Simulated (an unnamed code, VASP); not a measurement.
# SnTeS in two plane-wave programs

One calculation is typed for both programs; each brings its own data sets. How far apart do they land? The cell is taken from a series of runs on this material, whose earlier steps may have relaxed, scaled, displaced or heated it; both programs get it as it stands.

Program: the unnamed code. Level of theory: plane waves, with VASP 6.6.1 beside it; PBE. Results are calculated unless marked as measured.

## Step 1: Set-up

The cell holds 3 atoms: 1 Sn, 1 S and 1 Te. Cell: a = 3.817 Å, b = 3.817 Å, c = 30.000 Å, α = 90.0°, β = 90.0°, γ = 120.0°. Vacuum lies along c.

As a file:

```xyz
3
Lattice="3.8172 0.0000 0.0000 -1.9086 3.3058 0.0000 0.0000 0.0000 30.0000" Properties=species:S:1:pos:R:3
Sn    0.0000    0.0000   10.1353
S     0.0000    2.2039   11.5757
Te    1.9086    1.1019    8.1890
```

## Step 2: VASP: zone-centre phonons, PBE, pair 1

Second derivatives magnify differences that forces hide, and they need a tight electronic threshold.

Lines of VASP's logs that name or quote its potential files are left out.

File INCAR:

```
SYSTEM = SnTeS
PREC = Accurate
ENCUT = 500
EDIFF = 1E-08
NELM = 120
ISMEAR = 1
SIGMA = 0.2
LREAL = .FALSE.
ALGO = Normal
GGA = PE
NBANDS = 19
LORBIT = 11
LWAVE = .FALSE.
LCHARG = .FALSE.
ISIF = 2
LDIPOL = .TRUE.
IDIPOL = 3
DIPOL = 0.5 0.5 0.332
LVHAR = .TRUE.
IBRION = 8
LASPH = .TRUE.
GGA_COMPAT = .FALSE.
NELMDL = -8
KPAR = 2
```

File POSCAR:

```
SnTeS
1.0
    3.8171894170      0.0000000000      0.0000000000
   -1.9085947085      3.3057830062      0.0000000000
    0.0000000000      0.0000000000     30.0000000000
Sn S Te
1 1 1
Direct
    0.0000000000      0.0000000000      0.3378436093
    0.3333333333      0.6666666667      0.3858569715
    0.6666666667      0.3333333333      0.2729660858
```

File KPOINTS:

```
Automatic mesh
0
Gamma
12 12 1
0 0 0
```

The projector-augmented-wave data sets are Sn_d, S and Te (PBE family, release 64).

Started as:

```
> mpirun -np 2 vasp_std
```

Numbers of over 12 decimals in the logs are rounded to 6 here.

The program printed:

```text
[banner, memory and clock lines left out]
running    2 mpi-ranks, on    1 nodes
 distrk:  each k-point on    1 cores,    2 groups
 distr:  one band on    1 cores,    1 groups

 POSCAR found type information on POSCAR SnS Te
 POSCAR found :  3 types and       3 ions
 LDA part: xc-table for (Slater+PW92), standard interpolation
 POSCAR, INCAR and KPOINTS ok, starting setup
 FFT: planning ... GRIDC
 FFT: planning ... GRID_SOFT
 FFT: planning ... GRID
 WAVECAR not read
 entering main loop
       N       E                     dE             d eps       ncg     rms          rms(c)
DAV:   1     0.168733832191E+03    0.16873E+03   -0.10068E+04   874   0.979E+02
DAV:   2     0.807844591021E+01   -0.16066E+03   -0.15729E+03   946   0.214E+02
DAV:   3    -0.112000103175E+02   -0.19278E+02   -0.19187E+02   939   0.853E+01
DAV:   4    -0.118156750060E+02   -0.61566E+00   -0.61398E+00  1079   0.178E+01
DAV:   5    -0.118297946257E+02   -0.14120E-01   -0.14119E-01  1090   0.252E+00
DAV:   6    -0.118299472080E+02   -0.15258E-03   -0.15258E-03  1066   0.243E-01
DAV:   7    -0.118299542888E+02   -0.70808E-05   -0.70806E-05  1128   0.459E-02
DAV:   8    -0.118299543954E+02   -0.10666E-06   -0.10649E-06  1061   0.572E-03    0.762E+00
DAV:   9    -0.115371571925E+02    0.29280E+00   -0.14582E+00  1003   0.803E+00    0.494E+00
DAV:  10    -0.115671216679E+02   -0.29964E-01   -0.11948E+00   857   0.529E+00    0.184E+00
DAV:  11    -0.115163444635E+02    0.50777E-01   -0.59073E-01   854   0.310E+00    0.497E-01
DAV:  12    -0.115134923944E+02    0.28521E-02   -0.32179E-02   923   0.117E+00    0.402E-01
DAV:  13    -0.115135941436E+02   -0.10175E-03   -0.56911E-03   999   0.371E-01    0.279E-01
DAV:  14    -0.115135180244E+02    0.76119E-04   -0.32470E-03   980   0.267E-01    0.157E-01
[...]
DAV:  26    -0.115136160730E+02   -0.17201E-05   -0.12631E-08   737   0.650E-04    0.457E-04
DAV:  27    -0.115136170521E+02   -0.97911E-06   -0.23050E-08   755   0.392E-04    0.606E-04
DAV:  28    -0.115136173425E+02   -0.29038E-06   -0.19869E-09   824   0.240E-04    0.215E-04
DAV:  29    -0.115136178177E+02   -0.47519E-06   -0.69256E-09   657   0.306E-04    0.308E-04
DAV:  30    -0.115136178886E+02   -0.70927E-07   -0.10386E-10   817   0.120E-04    0.230E-04
DAV:  31    -0.115136179678E+02   -0.79232E-07   -0.41312E-10   697   0.107E-04    0.782E-05
DAV:  32    -0.115136179923E+02   -0.24436E-07    0.14723E-10   758   0.751E-05    0.323E-05
DAV:  33    -0.115136180015E+02   -0.92286E-08    0.37177E-10   692   0.324E-05
   1 F= -.11513618E+02 E0= -.11513348E+02  d E =-.810414E-03
 Linear response reoptimize wavefunctions to high precision
DAV:   1    -0.115136180096E+02   -0.81445E-08    0.35931E-10   736   0.244E-05
DAV:   2    -0.115136180096E+02    0.65484E-10    0.38366E-10   642   0.855E-06
 Linear response DOF=           6
 Linear response progress:
  Degree of freedom:   1/  6
       N       E                     dE             d eps       ncg     rms          rms(c)
RMM:   1    -0.208382233052E+00   -0.20838E+00    0.71262E-01  3317   0.132E+01
RMM:   2    -0.213875585754E+00   -0.54934E-02   -0.14790E-02  5118   0.931E-01    0.865E-02
RMM:   3    -0.213801919815E+00    0.73666E-04   -0.13098E-03  5618   0.249E-01    0.471E-02
RMM:   4    -0.213545534087E+00    0.25639E-03   -0.11928E-04  5676   0.803E-02    0.198E-02
RMM:   5    -0.213441052739E+00    0.10448E-03   -0.20985E-05  5672   0.324E-02    0.530E-03
RMM:   6    -0.213445906462E+00   -0.48537E-05   -0.29059E-06  6326   0.123E-02    0.236E-03
RMM:   7    -0.213453022791E+00   -0.71163E-05   -0.82723E-07  6262   0.482E-03    0.613E-04
RMM:   8    -0.213455606669E+00   -0.25839E-05   -0.22591E-07  6355   0.209E-03    0.943E-05
RMM:   9    -0.213456179349E+00   -0.57268E-06   -0.96473E-10  6466   0.933E-04    0.361E-05
RMM:  10    -0.213456162781E+00    0.16568E-07   -0.41123E-08  6371   0.439E-04    0.156E-05
RMM:  11    -0.213456157829E+00    0.49522E-08   -0.14863E-08  6517   0.225E-04    0.126E-05
 first order change of Fermi-energy  -0.28666E-04
 force on displaced ion       1 direction 1 :  -3.664  -0.000  -0.000
 Linear response progress:
  Degree of freedom:   2/  6
       N       E                     dE             d eps       ncg     rms          rms(c)
RMM:   1    -0.239546868385E+00   -0.23955E+00    0.12491E+00   885   0.134E+01
RMM:   2    -0.267237394742E+00   -0.27691E-01   -0.36625E-02  1462   0.119E+00    0.589E-01
RMM:   3    -0.243441226725E+00    0.23796E-01   -0.38843E-02  1536   0.815E-01    0.504E-01
RMM:   4    -0.231428633138E+00    0.12013E-01   -0.64570E-03  1448   0.416E-01    0.111E-01
RMM:   5    -0.230614679506E+00    0.81395E-03   -0.28763E-03  1589   0.233E-01    0.753E-02
RMM:   6    -0.230614692736E+00   -0.13229E-07   -0.16163E-04  1599   0.735E-02    0.754E-02
RMM:   7    -0.230611137170E+00    0.35556E-05   -0.31227E-05  1663   0.304E-02    0.762E-02
RMM:   8    -0.230604201719E+00    0.69355E-05   -0.10926E-05  1511   0.140E-02    0.746E-02
 first order change of Fermi-energy   0.55819E-01
 force on displaced ion       1 direction 3 :   0.000  -0.000 -10.867
 Linear response progress:
  Degree of freedom:   3/  6
       N       E                     dE             d eps       ncg     rms          rms(c)
RMM:   1    -0.102885973147E+00   -0.10289E+00    0.36584E-02  6569   0.182E+00
[...]
RMM:   7    -0.102312346044E+00   -0.10531E-04   -0.34030E-07  5651   0.195E-03    0.140E-04
RMM:   8    -0.102311962703E+00    0.38334E-06    0.34469E-07  6258   0.575E-04    0.893E-05
RMM:   9    -0.102311510480E+00    0.45222E-06    0.10132E-06  6074   0.182E-04    0.556E-05
RMM:  10    -0.102311375951E+00    0.13453E-06   -0.51910E-07  5591   0.114E-04    0.328E-05
RMM:  11    -0.102311595991E+00   -0.22004E-06   -0.20191E-07  6260   0.452E-05    0.151E-05
RMM:  12    -0.102311626466E+00   -0.30474E-07    0.22113E-07  6047   0.223E-05    0.604E-06
RMM:  13    -0.102311619257E+00    0.72082E-08    0.60876E-08  6043   0.129E-05    0.639E-07
 first order change of Fermi-energy   0.83540E-04
 force on displaced ion       2 direction 1 :  -2.817  -0.000  -0.000
 Linear response progress:
  Degree of freedom:   4/  6
       N       E                     dE             d eps       ncg     rms          rms(c)
RMM:   1    -0.149079069726E+00   -0.14908E+00   -0.30889E-02  1592   0.216E+00
RMM:   2    -0.131965716753E+00    0.17113E-01   -0.12185E-02  1445   0.535E-01    0.223E-01
RMM:   3    -0.130791846928E+00    0.11739E-02   -0.53419E-03  1373   0.303E-01    0.187E-01
RMM:   4    -0.129055795620E+00    0.17361E-02   -0.88270E-04  1295   0.155E-01    0.652E-02
RMM:   5    -0.129158084615E+00   -0.10229E-03   -0.15528E-04  1382   0.629E-02    0.223E-02
RMM:   6    -0.129247281593E+00   -0.89197E-04   -0.10935E-05  1477   0.198E-02    0.132E-02
RMM:   7    -0.129367048170E+00   -0.11977E-03   -0.10117E-05  1462   0.129E-02    0.245E-03
RMM:   8    -0.129382375482E+00   -0.15327E-04   -0.10611E-06  1510   0.408E-03    0.195E-03
RMM:   9    -0.129426470522E+00   -0.44095E-04   -0.10465E-06  1357   0.347E-03    0.117E-03
RMM:  10    -0.129448376722E+00   -0.21906E-04   -0.48476E-07  1443   0.194E-03    0.775E-04
RMM:  11    -0.129467224270E+00   -0.18848E-04   -0.23268E-06  1320   0.218E-03    0.285E-04
RMM:  12    -0.129466454449E+00    0.76982E-06    0.13409E-06  1503   0.749E-04    0.180E-04
RMM:  13    -0.129469251640E+00   -0.27972E-05   -0.49372E-07  1463   0.996E-04    0.125E-04
RMM:  14    -0.129468582994E+00    0.66865E-06    0.39738E-08  1446   0.326E-04    0.117E-04
[...]
RMM:  18    -0.129465514054E+00    0.15993E-06   -0.62971E-08  1457   0.566E-05    0.107E-05
RMM:  19    -0.129465428770E+00    0.85285E-07   -0.12445E-08  1480   0.363E-05    0.324E-06
RMM:  20    -0.129465474936E+00   -0.46167E-07   -0.13181E-08  1531   0.190E-05    0.146E-06
RMM:  21    -0.129465541215E+00   -0.66279E-07   -0.18420E-08  1401   0.158E-05    0.175E-06
RMM:  22    -0.129465658382E+00   -0.11717E-06   -0.65375E-09  1489   0.147E-05    0.657E-07
RMM:  23    -0.129465707364E+00   -0.48982E-07   -0.15146E-08  1377   0.124E-05    0.660E-07
RMM:  24    -0.129465741727E+00   -0.34363E-07   -0.78177E-09  1347   0.120E-05    0.291E-07
RMM:  25    -0.129465744690E+00   -0.29636E-08   -0.13524E-08  1160   0.115E-05    0.210E-07
 first order change of Fermi-energy  -0.12963E+01
 force on displaced ion       2 direction 3 :  -0.000   0.000  -9.612
 Linear response progress:
  Degree of freedom:   5/  6
       N       E                     dE             d eps       ncg     rms          rms(c)
RMM:   1    -0.416707520843E-01   -0.41671E-01    0.21591E-02  6353   0.857E-01
RMM:   2    -0.414248112915E-01    0.24594E-03   -0.17048E-03  4996   0.223E-01    0.520E-02
RMM:   3    -0.415299385147E-01   -0.10513E-03   -0.11645E-04  5538   0.655E-02    0.338E-02
RMM:   4    -0.416340713728E-01   -0.10413E-03   -0.17467E-05  5607   0.271E-02    0.861E-03
RMM:   5    -0.416638324444E-01   -0.29761E-04   -0.13920E-06  5932   0.812E-03    0.245E-03
RMM:   6    -0.416627394416E-01    0.10930E-05   -0.82482E-08  5611   0.305E-03    0.332E-04
RMM:   7    -0.416630154585E-01   -0.27602E-06    0.74164E-08  5988   0.804E-04    0.210E-04
RMM:   8    -0.416635122162E-01   -0.49676E-06    0.20481E-07  5776   0.315E-04    0.549E-05
RMM:   9    -0.416635896462E-01   -0.77430E-07    0.18868E-07  6224   0.114E-04    0.198E-05
RMM:  10    -0.416635738826E-01    0.15764E-07    0.84159E-08  6022   0.377E-05    0.102E-05
RMM:  11    -0.416635691641E-01    0.47184E-08    0.10619E-09  6054   0.193E-05    0.202E-06
 first order change of Fermi-energy  -0.30972E-04
 force on displaced ion       3 direction 1 :  -1.682  -0.000   0.000
 Linear response progress:
  Degree of freedom:   6/  6
       N       E                     dE             d eps       ncg     rms          rms(c)
RMM:   1    -0.830684633380E-01   -0.83068E-01    0.53433E-02  1547   0.154E+00
RMM:   2    -0.741040293519E-01    0.89644E-02   -0.94808E-03  1465   0.472E-01    0.218E-01
RMM:   3    -0.742784806092E-01   -0.17445E-03   -0.61354E-03  1425   0.325E-01    0.202E-01
RMM:   4    -0.715579797570E-01    0.27205E-02   -0.88416E-04  1294   0.144E-01    0.633E-02
RMM:   5    -0.715700387432E-01   -0.12059E-04   -0.18310E-04  1383   0.614E-02    0.263E-02
RMM:   6    -0.716311559890E-01   -0.61117E-04   -0.98882E-06  1508   0.188E-02    0.163E-02
RMM:   7    -0.717371717200E-01   -0.10602E-03   -0.95256E-06  1384   0.128E-02    0.360E-03
RMM:   8    -0.717547955727E-01   -0.17624E-04   -0.20229E-06  1522   0.570E-03    0.233E-03
RMM:   9    -0.718092915648E-01   -0.54496E-04   -0.13771E-06  1413   0.388E-03    0.138E-03
RMM:  10    -0.718195462121E-01   -0.10255E-04   -0.35226E-07  1398   0.159E-03    0.942E-04
RMM:  11    -0.718395446100E-01   -0.19998E-04   -0.91569E-07  1351   0.216E-03    0.370E-04
RMM:  12    -0.718433209401E-01   -0.37763E-05   -0.12974E-07  1509   0.799E-04    0.233E-04
RMM:  13    -0.718448548127E-01   -0.15339E-05   -0.72516E-07  1531   0.114E-03    0.160E-04
RMM:  14    -0.718444945990E-01    0.36021E-06    0.12339E-06  1509   0.221E-04    0.123E-04
RMM:  15    -0.718430134764E-01    0.14811E-05   -0.81777E-09  1466   0.342E-04    0.538E-05
RMM:  16    -0.718421043117E-01    0.90916E-06   -0.14986E-07  1476   0.239E-04    0.545E-05
RMM:  17    -0.718412905122E-01    0.81380E-06   -0.11429E-08  1382   0.142E-04    0.224E-05
RMM:  18    -0.718408985399E-01    0.39197E-06   -0.65234E-08  1490   0.719E-05    0.136E-05
RMM:  19    -0.718406757701E-01    0.22277E-06    0.31590E-08  1414   0.452E-05    0.700E-06
RMM:  20    -0.718406751390E-01    0.63109E-09    0.65278E-09  1500   0.205E-05    0.323E-06
 first order change of Fermi-energy  -0.11284E+01
 force on displaced ion       3 direction 3 :  -0.000  -0.000  -5.707
 Linear response finished
```

Parts of OUTCAR (step 2):

```text
ion  position               nearest neighbor table
   1  0.000  0.000  0.338-   2 2.63   2 2.63   2 2.63   3 2.94   3 2.94   3 2.94
   2  0.333  0.667  0.386-   1 2.63   1 2.63   1 2.63
   3  0.667  0.333  0.273-   1 2.94   1 2.94   1 2.94

  LATTYP: Found a hexagonal cell.
 ALAT       =     3.8171894170
 C/A-ratio  =     7.8591855742

 Subroutine GETGRP returns: Found  6 space group operations
 (whereof  6 operations were pure point group operations)

The static configuration has the point symmetry C_3v.

 Found     19 irreducible k-points:

   k-points           NKPTS =     19   k-points in BZ     NKDIM =     19   number of bands    NBANDS=     19

   dimension x,y,z NGX =    28 NGY =   28 NGZ =  224
   dimension x,y,z NGXF=    56 NGYF=   56 NGZF=  448

   ENCUT  =  500.0 eV  36.75 Ry    6.06 a.u.   6.96  6.96 54.70*2*pi/ulx,y,z

   NELECT =      26.0000    total number of electrons

 k-points in reciprocal lattice and weights: Automatic mesh
   0.00000000  0.00000000  0.00000000       0.007
   0.08333333 -0.00000000  0.00000000       0.042
   0.16666667 -0.00000000  0.00000000       0.042
   0.25000000 -0.00000000  0.00000000       0.042
   0.33333333 -0.00000000  0.00000000       0.042
   0.41666667 -0.00000000  0.00000000       0.042
   0.50000000 -0.00000000  0.00000000       0.021
   0.08333333  0.08333333  0.00000000       0.042
   0.16666667  0.08333333  0.00000000       0.083
[...]
0.33333333  0.25000000  0.00000000       0.083
   0.33333333  0.33333333  0.00000000       0.014

 dipolmoment           0.000000      0.000000      0.047584 electrons x Angstroem

 average (electrostatic) potential at core
       1-110.1525       2 -94.3952       3 -96.8954

  Total        1.0120596      1.0120596     -0.0027545      0.0000000      0.0000000      0.0000000
  in kB        4.2832890      4.2832890     -0.0116577      0.0000000      0.0000000      0.0000000
  external PRESSURE =       2.8516401 kB  Pullay stress =       0.0000000 kB

  energy-cutoff  :      500.00
  volume of cell :      378.56
      direct lattice vectors                 reciprocal lattice vectors
     3.817189417  0.000000000  0.000000000     0.261972852  0.151250097  0.000000000
    -1.908594708  3.305783006  0.000000000     0.000000000  0.302500194  0.000000000
     0.000000000  0.000000000 30.000000000     0.000000000  0.000000000  0.033333333

 POSITION                                       TOTAL-FORCE (eV/Angst)
 -----------------------------------------------------------------------------------
      0.00000      0.00000     10.13531        -0.000000      0.000000      0.006374
     -0.00000      2.20386     11.57571         0.000000     -0.000000      0.001050
      1.90859      1.10193      8.18898         0.000000     -0.000000     -0.007424
 -----------------------------------------------------------------------------------
    total drift:                                0.000000      0.000000     -0.000544

 Eigenvectors and eigenvalues of the dynamical matrix
 ----------------------------------------------------

   1 f  =    9.724782 THz    61.102605 2PiTHz  324.383799 cm-1    40.218447 meV
             X         Y         Z           dx          dy          dz
      0.000000  0.000000 10.135308     0.000000    0.000000    0.478237
     -0.000000  2.203855 11.575709     0.000000    0.000000   -0.876961
      1.908595  1.101928  8.188983     0.000000    0.000000   -0.047213

   2 f  =    5.127380 THz    32.216277 2PiTHz  171.030979 cm-1    21.205129 meV
             X         Y         Z           dx          dy          dz
      0.000000  0.000000 10.135308    -0.000008   -0.450637   -0.000000
     -0.000000  2.203855 11.575709     0.000015    0.892602    0.000000
      1.908595  1.101928  8.188983    -0.000000   -0.013749    0.000000

   3 f  =    5.127380 THz    32.216277 2PiTHz  171.030979 cm-1    21.205129 meV
             X         Y         Z           dx          dy          dz
      0.000000  0.000000 10.135308    -0.450637    0.000008    0.000000
     -0.000000  2.203855 11.575709     0.892602   -0.000015    0.000000
      1.908595  1.101928  8.188983    -0.013749    0.000000    0.000000

   4 f  =    3.657106 THz    22.978272 2PiTHz  121.987914 cm-1    15.124567 meV
             X         Y         Z           dx          dy          dz
      0.000000  0.000000 10.135308     0.000000    0.000000   -0.350197
     -0.000000  2.203855 11.575709     0.000000    0.000000   -0.239722
      1.908595  1.101928  8.188983     0.000000    0.000000    0.905481

   5 f  =    2.437703 THz    15.316540 2PiTHz   81.313023 cm-1    10.081525 meV
             X         Y         Z           dx          dy          dz
      0.000000  0.000000 10.135308    -0.000010    0.609085   -0.000000
     -0.000000  2.203855 11.575709    -0.000005    0.296169   -0.000000
      1.908595  1.101928  8.188983     0.000012   -0.735731    0.000000

   6 f  =    2.437703 THz    15.316540 2PiTHz   81.313023 cm-1    10.081525 meV
             X         Y         Z           dx          dy          dz
      0.000000  0.000000 10.135308    -0.609085   -0.000010   -0.000000
     -0.000000  2.203855 11.575709    -0.296169   -0.000005   -0.000000
      1.908595  1.101928  8.188983     0.735731    0.000012    0.000000

   7 f/i=    0.003296 THz     0.020708 2PiTHz    0.109935 cm-1     0.013630 meV
             X         Y         Z           dx          dy          dz
      0.000000  0.000000 10.135308    -0.162134    0.632182    0.000000
     -0.000000  2.203855 11.575709    -0.084446    0.329265    0.000000
      1.908595  1.101928  8.188983    -0.168218    0.655907    0.000000

   8 f/i=    0.003296 THz     0.020708 2PiTHz    0.109935 cm-1     0.013630 meV
             X         Y         Z           dx          dy          dz
      0.000000  0.000000 10.135308    -0.632182   -0.162134   -0.000000
     -0.000000  2.203855 11.575709    -0.329265   -0.084446    0.000000
      1.908595  1.101928  8.188983    -0.655907   -0.168218    0.000000

   9 f/i=    1.176258 THz     7.390644 2PiTHz   39.235730 cm-1     4.864608 meV
             X         Y         Z           dx          dy          dz
      0.000000  0.000000 10.135308     0.000000    0.000000    0.805389
     -0.000000  2.203855 11.575709     0.000000    0.000000    0.416500
      1.908595  1.101928  8.188983     0.000000   -0.000000    0.421753

 ELASTIC MODULI CONTR FROM IONIC RELAXATION (kBar)
 Direction    XX          YY          ZZ          XY          YZ          ZX
 --------------------------------------------------------------------------------
 XX         -71.5430    -53.2934    -48.0554     -0.0000     12.4556      0.0000
 YY         -53.2934    -71.5430    -48.0554     -0.0000    -12.4556      0.0000
 ZZ         -48.0554    -48.0554    -81.5431     -0.0000      0.0000      0.0000
 XY          -0.0000     -0.0000     -0.0000     -9.1248      0.0000     23.6431
 YZ          12.4556    -12.4556      0.0000      0.0000    -30.5703     -0.0000
 ZX           0.0000      0.0000      0.0000     23.6431     -0.0000    -85.6101
 --------------------------------------------------------------------------------

 vacuum level on the upper side and lower side of the slab         2.733         2.051
```

Energies printed during the response cycles are not total energies of the cell.

## Correction: the dipole correction in a response run

The input of VASP's phonon run in step 2 combines linear response (IBRION = 8) with the dipole correction (LDIPOL). VASP doesn't warn of that, but in this version the combination can spoil the modes that move atoms along the normal. The modes show it: a free slab can be moved in any direction at no cost, so three of them must be zero, yet only two lie within 10 cm⁻¹ of zero.

The rerun leaves the dipole correction out. Changes to INCAR:

```diff
-LDIPOL = .TRUE.
-IDIPOL = 3
-DIPOL = 0.5 0.5 0.332
-LVHAR = .TRUE.
-KPAR = 2
+KPAR = 4
```

KPAR shares the k points among the ranks. Before and after:

| run | LDIPOL |
| --- | --- |
| first run | on |
| rerun | off |
| finite displacements | on |

The modes in cm⁻¹, with imaginary ones negative and each column sorted, so that a row need not be the same vibration throughout:

| no. | first run | rerun | finite displacements |
| --- | --- | --- | --- |
| 1 | -39.2 | -0.1 | -0.2 |
| 2 | -0.1 | -0.1 | -0.2 |
| 3 | -0.1 | -0.1 | -0.1 |
| 4 | 81.3 | 81.3 | 81.3 |
| 5 | 81.3 | 81.3 | 81.3 |
| 6 | 122.0 | 135.7 | 135.8 |
| 7 | 171.0 | 171.0 | 171.1 |
| 8 | 171.0 | 171.0 | 171.1 |
| 9 | 324.4 | 296.0 | 296.3 |

Finite displacements (IBRION = 6) are an independent check, and do work with the dipole correction. Row by row, the rerun and that check differ by at most 0.4 cm⁻¹. Differences are taken before rounding. The first run was on 2 MPI ranks of AMD EPYC 9R45 (Zen 5), shared host. The new runs used another build of VASP 6.6.1, on 4 MPI ranks of AMD EPYC (Zen 3) in a virtual machine, shared host.

Row by row, the first run and the rerun differ most at no. 1 (-39.2 against -0.1 cm⁻¹), no. 6 (122.0 against 135.7 cm⁻¹) and no. 9 (324.4 against 296.0 cm⁻¹). These values supersede the first ones. Other numbers and conclusions above still rest on the first settings, and may be off too.

(Part 1 of 2 ends here.)

[Lines on the potential files, build, host, timing and source positions are cut from VASP's logs without a mark.]

[Logs are printed without paths, hosts, clocks, repeated set-up lines and the standing remarks that a program may print on its own settings, such as how far it seeks lower states.]

[Hosts, paths, dates, database ids (printed as entryN), source tags and the programs' standing remarks are cut or masked in the printed files.]

[VASP runs that did not converge can be left out without a line of their own.]
